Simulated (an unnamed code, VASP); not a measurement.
# Te2Mo: VASP beside the unnamed code, part 2 of 2

Wanted: the spread between two codes on one cell, functional and k mesh. The cell is taken from a series of runs on this material, whose earlier steps may have relaxed, scaled, displaced or heated it; both programs get it as it stands.

VASP 6.6.1 and the unnamed code.

So far: The structure; VASP: G0W0 gap, PBE.

### Step 3. The unnamed code: G0W0 gap, PBE

Level of this step: the unnamed code beside VASP: G0W0 on Kohn-Sham DFT, plane waves, PBE (unnamed code).

The unnamed code runs on its PAW soft_1 files.

The same cell, functional and mesh now go to the unnamed code, which takes its cutoff from its data sets.

Input file input.yaml:

```yaml
crystal:
  lattice:
    - [3.5551949043, 0.0, 0.0]
    - [-1.7775974521, 3.0788891025, 0.0]
    - [0.0, 0.0, 30.4]
  atoms:
    - { symbol: Mo, position: [0.3333333333, 0.6666666667, 0.5] }
    - { symbol: Te, position: [0.6666666667, 0.3333333333, 0.5594649961] }
    - { symbol: Te, position: [0.6666666667, 0.3333333333, 0.4405350039] }
  periodic: [true, true, false]
kpoints:
  mp_grid: { grid: [9, 9, 1] }
hamiltonian:
  xc: pbe
  pseudopotentials: { kind: paw, paw: { folder: "./paw" } }
scf:
  occupations: { method: fixed }
gw:
  n_empty_bands: 405
  ecut_chi: 66.0
  qp_bands: [v2, c2]
  qp_kpoints: band_edges
  screening: { model: contour_deformation }
```

The run is started by

```sh
dft run input.yaml --threads 3 --pin off --max-ram 92160MiB --backend cuda --events-out ev --progress --plain --runs-dir out --devices 1 --max-vram 13GiB
```

Numbers of over 12 decimals in the logs are rounded to 6 here.

The log of the run:

```text
GPUs: using 1 of 1 available (devices: 1).
Engine: dft, x86_64-unknown-linux-gnu
Pseudopotentials: kind: paw
Pseudopotential: Mo, paw, valence charge 14, recommended cutoff 420 eV (normal), <dir>
Pseudopotential: Te, paw, valence charge 16, recommended cutoff 420 eV (normal), <dir>
Functional definition: PBE
  parameter kappa = 0.804
  parameter beta = 0.066725
  exchange = pbe_x(kappa = kappa, mu = beta*pi^2/3)
  correlation = pbe_c(beta = beta)
device memory: the entry about to start is reckoned to put 1.8 GiB on a device that reports 52.7 GiB free (of which the cap on the GPU budget leaves the run 13.0 GiB)
GPU FFT provider: cuFFT
GPU libraries: cuBLAS 13.8.2, cuFFT 12.4.0, cuSOLVER 12.3.4
Crystal: 3 atoms, lattice volume = 332.760 Å³
Basis set: ecut = 420 eV, 6407 PW (Γ)
Bands: 28, of which v1, the nominal top of the filled ones, is band 23 counted from 1 (22 counted from 0)
Symmetry: 12 space group operations
Space group: P-6m2 (ITA 187), of the structure as read, at distance tolerance 6.9e-5 Å
k-points: 12 of 81 (time reversal used)
Non-local potential: Mo, projectors of the file, l = 0: 3, l = 1: 2, l = 2: 2, l = 3: 1
Non-local potential: Te, projectors of the file, l = 0: 2, l = 1: 2, l = 2: 2, l = 3: 1
PAW form: soft (Blöchl's): semilocal exchange-correlation on the pseudo side does not see the compensation charge
PAW one-centre angular grid: Mo, 590 points (default); XC on 64 Gauss nodes
PAW one-centre angular grid: Te, 590 points (default); XC on 64 Gauss nodes
Initial density: superposition of atomic densities (neutral atoms: chi_scale 0, normalization atom)
Initial wavefunctions: pseudopotential atomic-orbital guess
GPU buffer pool allocated for 124416 grid points (all kernels)
GPU transforms: local potential and band sums: pruned to the plane-wave sphere, on 24×24×216
Functional: x = pbe(κ = 0.804, μ = 0.219515), c = pbe(β = 0.066725)
SCF iter   1: F=—  HF=-18917.618155 eV  |F-HF|=—  |Δ(HF+E_count)|=         —  Δρ=2.40e-2  dr2=2.65e0  ethr=3.10e-3  ⟨swp⟩=7.3  Hψ=1737  notcnv=0  defer=34
preconditioner: auto → Resta (q_TF=auto, 1.962 Å⁻¹)  ε∞=2.3  [insulator: Δε(μ)=1.106 eV  Ē_g=7.588 eV  n_scr=18 (ndim 8)  ℏωp=8.6 eV  f_vac=0.739  ε∞_Penn≈2.3  vacuum switching on, ρ_ref=4.2e-3 e/Å³]
SCF iter   2: F=—  HF=-18917.313420 eV  |F-HF|=—  |Δ(HF+E_count)|=   3.05e-1  Δρ=1.58e-2  dr2=3.10e0  ethr=3.10e-3  ⟨swp⟩=4.0  Hψ=801  notcnv=0  defer=36
SCF iter   3: F=—  HF=-18917.021166 eV  |F-HF|=—  |Δ(HF+E_count)|=   2.92e-1  Δρ=9.53e-3  dr2=4.78e-1  ethr=3.10e-3  ⟨swp⟩=4.0  Hψ=627  notcnv=0  defer=35
SCF iter   4: F=—  HF=-18916.960223 eV  |F-HF|=—  |Δ(HF+E_count)|=   6.09e-2  Δρ=3.84e-3  dr2=5.78e-2  ethr=1.04e-3  ⟨swp⟩=2.6  Hψ=529  notcnv=0  defer=35
SCF iter   5: F=—  HF=-18916.956525 eV  |F-HF|=—  |Δ(HF+E_count)|=   3.70e-3  Δρ=6.71e-4  dr2=1.22e-3  ethr=1.26e-4  ⟨swp⟩=3.6  Hψ=661  notcnv=0  defer=36
SCF iter   6: F=—  HF=-18916.956331 eV  |F-HF|=—  |Δ(HF+E_count)|=   1.94e-4  Δρ=1.55e-4  dr2=5.17e-5  ethr=2.66e-6  ⟨swp⟩=4.0  Hψ=770  notcnv=0  defer=36
SCF iter   7: F=—  HF=-18916.956358 eV  |F-HF|=—  |Δ(HF+E_count)|=   2.71e-5  Δρ=4.49e-5  dr2=5.26e-6  ethr=1.12e-7  ⟨swp⟩=3.7  Hψ=749  notcnv=0  defer=36
SCF iter   8: F=—  HF=-18916.956360 eV  |F-HF|=—  |Δ(HF+E_count)|=   2.57e-6  Δρ=1.23e-5  dr2=6.63e-7  ethr=1.14e-8  ⟨swp⟩=3.8  Hψ=746  notcnv=0  defer=36
SCF iter   9: F=—  HF=-18916.956360 eV  |F-HF|=—  |Δ(HF+E_count)|=   5.56e-8  Δρ=7.25e-6  dr2=2.28e-7  ethr=2.17e-10  ⟨swp⟩=20.6  Hψ=2279  notcnv=0
SCF iter  10: F=-18916.956360 eV  HF=-18916.956360 eV  |F-HF|=3.16e-9  |Δ(HF+E_count)|=   4.59e-8  Δρ=1.14e-6  dr2=5.52e-9  ethr=2.17e-10  ⟨swp⟩=3.0  Hψ=707  notcnv=0
SCF 1 converged in 10 iterations: F = -18916.956360 eV  dr2 = 5.52e-9
  greatest PAW one-centre occupation: 0.999 electrons in one spin orbital (limit 2), on the Mo atom at site 0 (counted from 0), in its partial waves of l = 0
device memory: the entry about to start is reckoned to put 2.0 GiB (of the 2.1 GiB reckoned in all, the device holds 0.1 GiB already) on a device that reports 58.2 GiB free (of which the cap on the GPU budget leaves the run 12.9 GiB)
NSCF: frozen V_eff on 12 k-points, pencils in batches of 32, up to order 112
the band table was solved once the SCF had ended and its energy, with any forces and stress, was formed, with the checks that follow a solve (2171 applications of the Hamiltonian). They found nothing against the state; the energy, forces and stress were not computed again (output.eigenvalues in the input reference)
device memory: the entry about to start is reckoned to put 7.0 GiB on a device that reports 58.9 GiB free (of which the cap on the GPU budget leaves the run 13.0 GiB)
NSCF: frozen V_eff on 12 k-points
G₀W₀ screening: q 1/12
[... further progress lines ...]
device memory: the entry about to start is reckoned to put 0.9 GiB on a device that reports 36.9 GiB free (of which the cap on the GPU budget leaves the run 13.0 GiB)
NSCF: frozen V_eff on 1 k-points
SCF converged after 10 iterations
Free energy (F): -18916.956360 eV
Harris-Foulkes:  -18916.956360 eV  (|F-HF|=3.16e-9)
Internal energy: -18916.956360 eV  (E = F + TS)
E sigma→0 (E₀):  -18916.956360 eV
Fermi energy:    -4.868881 eV
--- Per-component energies (eV) ---
  E_band       = -1360.247450
  E_kinetic    = 766.192472
  E_local      = -104852.182056  (includes V_loc(G=0)·N_el)
  E_nonlocal   = 282.391581
  E_hartree    = 51910.076324
  E_xc         = -420.261286
  E_vxc        = -422.436075  (∫ρ·V_xc dr)
  E_paw        = -12556.112009  (= ΣΔE_a)
  E_vpaw       = -954.364854  (= ΣTr[D̂ρ^β])
  E_aug_tail   = 0.000227  (compensation charges beyond the density's cutoff)
  E_ewald      = 45952.938387
  E_smearing   = -0.000000  (= −TS)
  E_closure    = 0.000000  (closes the sum)
  Σ components = -18916.956360   (vs F -18916.956360, Δ=0.00e0)
--- Band table (eV; the first three rows and the last of 12) ---
  k-point 0: bands = [... 19 lower, -6.5066, -5.7402, -5.7402, -5.3187, -1.8281 (-1.8281°), -1.8281 (-1.8281°), -1.5576, -1.5576, ... 1 higher]
  k-point 1: bands = [... 19 lower, -6.3714, -5.9543, -5.6291, -5.3420, -2.4182, -2.3878, -1.8979, -1.6920, ... 1 higher]
  k-point 2: bands = [... 19 lower, -6.4162, -6.0075, -5.8920, -5.5504, -3.2746, -2.7392, -2.5721, -1.4512, ... 1 higher]
  k-point 11: bands = [... 19 lower, -7.7804, -7.7745, -6.5917, -4.8689, -3.7915, -2.9885, -2.3715, -0.8656, ... 1 higher]
  ° read free of the cell's end (the report's vacuum.weakly_bound_levels)
--- G₀W₀: contour deformation, 7 samples at zero and on the imaginary axis and 3 off it, 81 q-points, 405 empty bands' worth ---
  eigenvalues of the whole cell's RPA ε∞ on this k-mesh (on a slab, of 1 + 4πα/V) = 1.1996, 5.2423, 5.2423; static W/v taken at q = 0 is 0.398446
  bands read: the sum over 428 bands ends inside a degenerate multiplet in 1 slot, whose members it reads at an even weight; the widest, k=0: bands 428 to 429 (counted from 1) at 1/2 each
  gw.qp_kpoints: band_edges: 11 of 12 stored k-points solved, in 1 pass; an edge of the gap read off the rows below is read off those points alone
    valence top: of the k-points left out ik 2 came nearest to being solved in a further pass, in band 23 (counted from 1, as in the quasiparticle table): it holds the edge there only if its correction is more favourable than any solved in that band by at least 0.682 eV; those differ by 0.299 eV
    conduction bottom: of the k-points left out ik 2 came nearest to being solved in a further pass, in band 24 (counted from 1, as in the quasiparticle table): it holds the edge there only if its correction is more favourable than any solved in that band by at least 0.359 eV; those differ by 0.192 eV
    ik  band        ε_KS         Σx   Σc(E_QP)       V_xc       Z   E_QP_lin       E_QP  E_QP is
     0    22     -5.7402   -19.6408     0.9975   -18.7591  0.6973    -5.6249    -5.6244  root
     0    23     -5.3187   -17.8434     0.8051   -17.0509  0.6889    -5.3062    -5.3062  root
     0    24     -1.8281   -12.5437    -3.7470   -16.7718  0.6892    -1.3300    -1.3470  root
     0    25     -1.8281   -12.5437    -3.7470   -16.7718  0.6892    -1.3300    -1.3470  root
     1    22     -5.6291   -17.3063     1.1768   -15.9778  0.7137    -5.7816    -5.7808  root
     1    23     -5.3420   -18.0488     0.8049   -17.2721  0.6884    -5.3138    -5.3137  root
     1    24     -2.4182   -12.8121    -3.6266   -16.9825  0.7092    -1.8579    -1.8744  root
     1    25     -2.3878   -12.3021    -3.7908   -16.5387  0.6789    -1.9254    -1.9422  root
     3    22     -5.8106   -17.7269     1.0434   -16.6844  0.6798    -5.8096    -5.8096  root
     3    23     -5.5520   -17.9933     1.1713   -16.7532  0.6998    -5.6210    -5.6208  root
     3    24     -3.3985   -13.6800    -3.8181   -18.0725  0.6870    -2.8062    -2.8240  root
     3    25     -3.1471   -14.3071    -3.6071   -18.4773  0.6883    -2.5659    -2.5840  root
     4    22     -5.6591   -16.7405     0.9788   -15.6506  0.6955    -5.7707    -5.7701  root
     4    23     -5.2318   -16.9277     1.0824   -15.6657  0.7184    -5.4126    -5.4114  root
     4    24     -3.4403   -15.6293    -3.7714   -20.0738  0.6794    -2.7424    -2.7671  root
     4    25     -3.1978   -14.6657    -4.2100   -19.5064  0.6709    -2.5405    -2.5671  root
     5    22     -5.5276   -16.3062     1.3023   -14.7161  0.7229    -5.8187    -5.8154  root
     5    23     -5.4435   -18.4428     0.8727   -17.6260  0.6851    -5.3877    -5.3875  root
     5    24     -3.0814   -12.5134    -3.5859   -16.5842  0.6988    -2.5831    -2.5965  root
     5    25     -2.8758   -13.3475    -3.6290   -17.5897  0.7134    -2.2441    -2.2627  root
     6    22     -5.8197   -16.3987     1.5039   -14.5830  0.7165    -6.1357    -6.1314  root
     6    23     -5.4650   -18.8266     0.9825   -17.9109  0.6840    -5.3984    -5.3982  root
     6    24     -3.5288   -13.0082    -3.4688   -16.9949  0.7000    -2.9983    -3.0108  root
     6    25     -3.0519   -14.0768    -3.8645   -18.5066  0.6824    -2.4665    -2.4867  root
[...]
10    22     -6.4497   -17.7028     1.8783   -15.6018  0.6897    -6.6750    -6.6723  root
    10    23     -5.0583   -18.0346     0.4532   -17.6570  0.6894    -4.9829    -4.9827  root
    10    24     -3.5506   -15.3192    -3.7578   -19.7185  0.6789    -2.8874    -2.9092  root
    10    25     -2.8114   -14.5529    -4.2606   -19.4011  0.6648    -2.1924    -2.2238  root
    11    22     -6.5917   -18.2949     1.9728   -16.1484  0.6801    -6.7673    -6.7653  root
    11    23     -4.8689   -18.2106     0.2211   -18.1092  0.6886    -4.7495    -4.7491  root
    11    24     -3.7915   -15.3758    -3.5637   -19.5789  0.6837    -3.1333    -3.1521  root
    11    25     -2.9885   -12.8840    -3.7223   -17.1974  0.7067    -2.3800    -2.3974  root
```

It took 81 s on 1 × NVIDIA H100 80GB HBM3 (shared by up to 6 runs) with 3 threads of AMD EPYC 7R13 (Zen 3), shared host; peak memory 2.2 GiB.

Reading the cycles: dr2 is the Hartree energy of the density residual (eV), the measure of convergence; HF is the Harris–Foulkes estimate of the energy, which meets the free energy F at convergence.

### Step 4. Side by side

Known differences besides the potentials themselves: fixed occupations in the unnamed code, narrow Gaussian smearing in VASP; the unnamed code cuts the interaction across the vacuum, VASP repeats the sheet without a dipole correction; the data sets hold 46 valence electrons in the unnamed code (on its PAW soft_1 files) and 26 in VASP; the cutoff is 420 eV in the unnamed code and 370 eV in VASP; the unnamed code integrates over frequency by contour deformation, VASP on a grid of NOMEGA points; the unnamed code's G0W0 levels solve the quasiparticle equation, VASP's are linearised. Total energies have different zeros and are not compared.

Compared:

| quantity | unnamed code | VASP | difference |
| --- | --- | --- | --- |
| G0W0 gap on the mesh (eV) | 1.60 | 1.86 | -0.26 |
| Kohn-Sham gap under it (eV) | 1.08 | 1.08 | 0.00 |

VASP's log warns that its frequency grid doesn't suit quasiparticle energies on this mesh. Where the cell holds vacuum, a pressure given here is an average over it and none of the material.

### Step 5. Summary of results

| Property | Result |
| --- | --- |
| difference in G0W0 gap on the mesh (G0W0 gap, PBE) | -0.26 eV |

What this shows: The difference in G0W0 gap on the mesh is -0.26 eV (G0W0 gap, PBE). The data sets hold unlike numbers of valence electrons (46 in the unnamed code and 26 in VASP), so part of the differences may come from the potentials. What causes the difference of the G0W0 gap, PBE pair stays open here. Such differences can come from data sets, numerical settings and the points named under the comparisons, not from the functional's error against experiment.

### Rerun on a finer frequency grid

The run discussed here is shown in an earlier part, not in this one.

One thing was left open. The log of VASP's G0W0 run says:

```text
 -----------------------------------------------------------------------------
|                                                                             |
|           W    W    AA    RRRRR   N    N  II  N    N   GGGG   !!!           |
|           W    W   A  A   R    R  NN   N  II  NN   N  G    G  !!!           |
|           W    W  A    A  R    R  N N  N  II  N N  N  G       !!!           |
|           W WW W  AAAAAA  RRRRR   N  N N  II  N  N N  G  GGG   !            |
|           WW  WW  A    A  R   R   N   NN  II  N   NN  G    G                |
|           W    W  A    A  R    R  N    N  II  N    N   GGGG   !!!           |
|                                                                             |
|     Automatic setting of frequency mesh for GW failed. Frequency mesh       |
|     properly not suitable for determining QP energies. Consider             |
|     increasing number of kpoints.                                           |
|                                                                             |
 -----------------------------------------------------------------------------
```

The input set NOMEGA = 64 and nothing else about the grid, which reaches 145 eV with a spacing of 0.55 eV near 10 eV. Its first step, 0.66 eV, is too large beside a starting gap of 1.08 eV. The warning suggests more k points, but the grid itself can be refined on the same mesh. Unless CSHIFT is set, fewer frequencies also mean a wider broadening of the response, and a wide broadening shifts the quasiparticle levels.

The rerun takes more frequencies, sets the end of the grid's dense part (OMEGAMAX), and fixes CSHIFT so that grid and broadening can be tested one at a time. After a fresh ground state and empty bands, the GW step runs with these changes:

```diff
-NOMEGA = 64
+NOMEGA = 384
+MAXMEM = 1400
+OMEGAMAX = 30
+CSHIFT = 0.2
```

MAXMEM only caps each rank's memory. All runs of the test:

| run | NOMEGA | OMEGAMAX (eV) | CSHIFT (eV) | spacing near 10 eV (eV) | grid warning | gap (eV) |
| --- | --- | --- | --- | --- | --- | --- |
| first run | 64 | default | default | 0.55 | yes | 1.861 |
| the same again | 64 | default | default | 0.55 | yes | 1.861 |
| test | 192 | 30 | 0.4 | 0.29 | no | 1.724 |
| test | 192 | 30 | 0.2 | 0.29 | no | 1.698 |
| rerun | 384 | 30 | 0.2 | 0.14 | no | 1.699 |

Doubling the grid from 192 to 384 points moves the gap by 1 meV, and the warning is gone. Halving the broadening from 0.4 to 0.2 eV moves it by 27 meV. So the frequency integration is now good to about 0.02 eV. Differences are taken before rounding. The first run was on 16 MPI ranks of AMD EPYC 7R43 (Zen 3), shared host. The new runs used another build of VASP 6.6.1, on 27 MPI ranks of AMD EPYC (Zen 5) in a virtual machine, shared host.

The quasiparticle gap on this mesh is 1.70 eV, not 1.86 eV: the first grid put it 0.16 eV (10 %) too high. The GW correction to the starting gap is +0.62 eV in place of +0.78 eV. Anything else that rests on VASP's first quasiparticle levels still carries the first grid's error. The reruns keep the bands, response cutoff and k mesh of the first, so they say nothing about convergence in those.

Beside the unnamed code, whose run is unchanged:

| quantity (eV) | unnamed code | VASP, first | VASP, rerun | difference, first | difference, rerun |
| --- | --- | --- | --- | --- | --- |
| G0W0 gap | 1.60 | 1.86 | 1.70 | -0.26 | -0.10 |

The two programs' G0W0 gaps were 0.26 eV apart, and now are 0.10 eV apart. Most of the first difference came from VASP's frequency grid.

[Lines on the potential files, build, host, timing and source positions are cut from VASP's logs without a mark.]

[Logs are printed without paths, hosts, clocks, repeated set-up lines and the standing remarks that a program may print on its own settings, such as how far it seeks lower states.]

[Hosts, paths, dates, database ids (printed as entryN), source tags and the programs' standing remarks are cut or masked in the printed files.]

[VASP runs that did not converge can be left out without a line of their own.]
